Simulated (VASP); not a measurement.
Crystal: BaTiO3.

```
Ba Ti O
1.0
     3.99410    0.00000    0.00000
     0.00000    3.99410    0.00000
     0.00000    0.00000    3.99410
Ba Ti O
1 1 3
Cartesian
  1.9970 1.9970 1.9970
  0.0000 0.0000 0.0000
  1.9970 0.0000 0.0000
  0.0000 1.9970 0.0000
  0.0000 0.0000 1.9970
```

Base run:

* Program: VASP 6.6.1
* Functional: PBE
* Potentials or basis: VASP PAW PBE potentials, release 64 (Ba_sv, Ti_sv, O)
* Cutoff: 520 eV
* k mesh: 6 × 6 × 6
* Occupations: gaussian, width 0.01 eV
* Spin: no spin polarisation

Its results: band gap on the k mesh 1.76 eV (least direct gap 1.90 eV); electronic dielectric tensor (diagonal) 6.79.

**Question.** The run is repeated on the same cell with these changes: functional from PBE to r2SCAN. What comes out?

**Answer.** Band gap on the k mesh 2.15 eV (least direct gap 2.30 eV); electronic dielectric tensor (diagonal) 5.99.

Caveats: spin-orbit coupling is left out, which moves the levels of the heavy elements.

A k mesh can miss the band edges.

Of two timed runs behind this (inputs of 5 atoms), the shorter needed 26 min of wall time and the longer 80 min, on one MPI rank of Intel Xeon 8259CL or Intel Xeon Platinum 8259CL (Skylake/Cascade Lake). Launch command: `mpirun -np 1 vasp_std > vasp.out`. The hosts were shared with other jobs, which can slow a run.

A closer look at the VASP input:

There is a warning in the output of one of the VASP runs behind these results (BaTiO3, r2SCAN, 6×6×6 mesh):

```
One or more components of EFIELD_PEAD are too large for comfort. In
all probability, you are too near to the onset of Zener tunneling.
Possible SOLUTIONS:
) Choose a smaller electric field.
) Use a less dense grid of k-points.
```

The finite field is too strong for this gap and k mesh. Near the onset of Zener tunnelling the polarised state is no longer stable, and the response needn't be linear. A weaker field also needs a tight EDIFF, as the signal shrinks with it.

The run was repeated with this line in the INCAR, all else as before:

```
EFIELD_PEAD = 0.002 0.002 0.002
```

The warning no longer appears.

|  | first run | second run |
| --- | --- | --- |
| electronic dielectric constant, mean of the diagonal | 5.99 | 5.88 |
| largest Born charge in size, mean of the diagonal (e) | 7.15 | 6.93 |

With the change the largest Born charge falls by 0.22 e and the dielectric constant falls by 0.11 (1.8 %). The weaker field's signal is nearer the noise of the electronic convergence, so the difference is a guide to the uncertainty rather than a correction.

Both runs used VASP 6.6.1, the later one in a build with local bug fixes that don't change this comparison. The second took 30 min on one core of an Intel Xeon Platinum 8259CL, on a shared host.
